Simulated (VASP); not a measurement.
Crystal: Al2GaP2.

```
CELL_PARAMETERS angstrom
3.36746 0.00000 0.00000
0.00000 3.36746 0.00000
0.00000 0.00000 8.80994
ATOMIC_POSITIONS crystal
Al 0.00000 0.00000 0.40438
Al 0.50000 0.50000 0.05425
Ga 0.50000 0.50000 0.53289
P 0.00000 0.00000 0.13526
P 0.50000 0.50000 0.79304
```

* Program: VASP 6.6.1
* Task: relaxation of cell and atoms
* Functional: PBE
* Potentials or basis: VASP PAW PBE potentials, release 64 (Al, Ga_d, P)
* Cutoff: 600 eV
* k mesh: 6 × 6 × 2
* Occupations: gaussian, width 0.1 eV
* Spin: no spin polarisation

At the start: pressure -0.1 GPa; volume 19.98 Å³/atom.

Where does the relaxation end?

Over 8 steps the energy falls by 5.3 meV/atom and the volume is 19.99 Å³/atom (+0.1 %); space group P4mm (No. 99, to 0.05 Å).

Step by step:
| step | energy change (eV) | largest force (eV/Å) | pressure (GPa) | volume (Å³) |
| --- | --- | --- | --- | --- |
| 1 | 0.0000 | 0.5213 | -0.07 | 99.90 |
| 2 | -0.0159 | 0.2910 | 0.23 | 99.77 |
| 3 | -0.0166 | 0.2749 | 0.17 | 99.79 |
| 4 | -0.0219 | 0.1230 | -0.12 | 100.06 |
| 5 | -0.0226 | 0.1292 | -0.26 | 100.20 |
| 6 | -0.0259 | 0.0827 | 0.03 | 99.89 |
| 7 | -0.0261 | 0.1031 | 0.13 | 99.78 |
| 8 | -0.0267 | 0.0389 | -0.02 | 99.97 |

Final structure:
```xyz
5
Lattice="3.3829 0.0000 0.0000 0.0000 3.3829 0.0000 0.0000 0.0000 8.7357" Properties=species:S:1:pos:R:3 pbc="T T T"
Al    0.0000    0.0000    3.4980
Al    1.6915    1.6915    0.5452
Ga    1.6915    1.6915    4.6411
P     0.0000    0.0000    1.1665
P     1.6915    1.6915    6.9201
```

Caveat: the bands computed are all filled at some k points, so no gap is given.

Time and hardware: the PBE cell relaxation behind this (5 atoms in its input) took 1.9 min on one MPI rank of Intel Xeon 6975P-C (Granite Rapids). Launch command: `mpirun -np 1 vasp_std > vasp.out`. The host was shared, so the time is rough.

A second look at the settings:

The output of the VASP run above holds a warning:

```
Your highest band is occupied at some k-points! Unless you are
performing a calculation for an insulator or semiconductor, without
unoccupied bands, you have included TOO FEW BANDS!! Please increase
the parameter NBANDS in file INCAR to ensure that the highest band
is unoccupied at all k-points. It is always recommended to include
a few unoccupied bands to accelerate the convergence of
molecular-dynamics runs (even for insulators or semiconductors),
since the presence of unoccupied bands improves wavefunction
prediction and helps to suppress 'band-crossings'.
```

With 18 bands the highest one wasn't always empty. A run without an empty band can't tell whether further states should be occupied, and if they should, its results are off.

So the calculation was run again with this line in the INCAR, and nothing else changed:

```
NBANDS = 26
```

The warning no longer appears.

|  | first run | second run |
| --- | --- | --- |
| relaxed volume per atom (Å³) | 19.99 | 19.99 |
| relaxed length of the first cell vector (Å) | 3.383 | 3.383 |
| relaxed length of the third cell vector (Å) | 8.736 | 8.736 |

Here the values hardly move, which could only be known by checking.

Both runs used VASP 6.6.1, the later one in a build with local bug fixes. The second took 113 s on one core of an Intel Xeon 6975P-C, on a shared host.
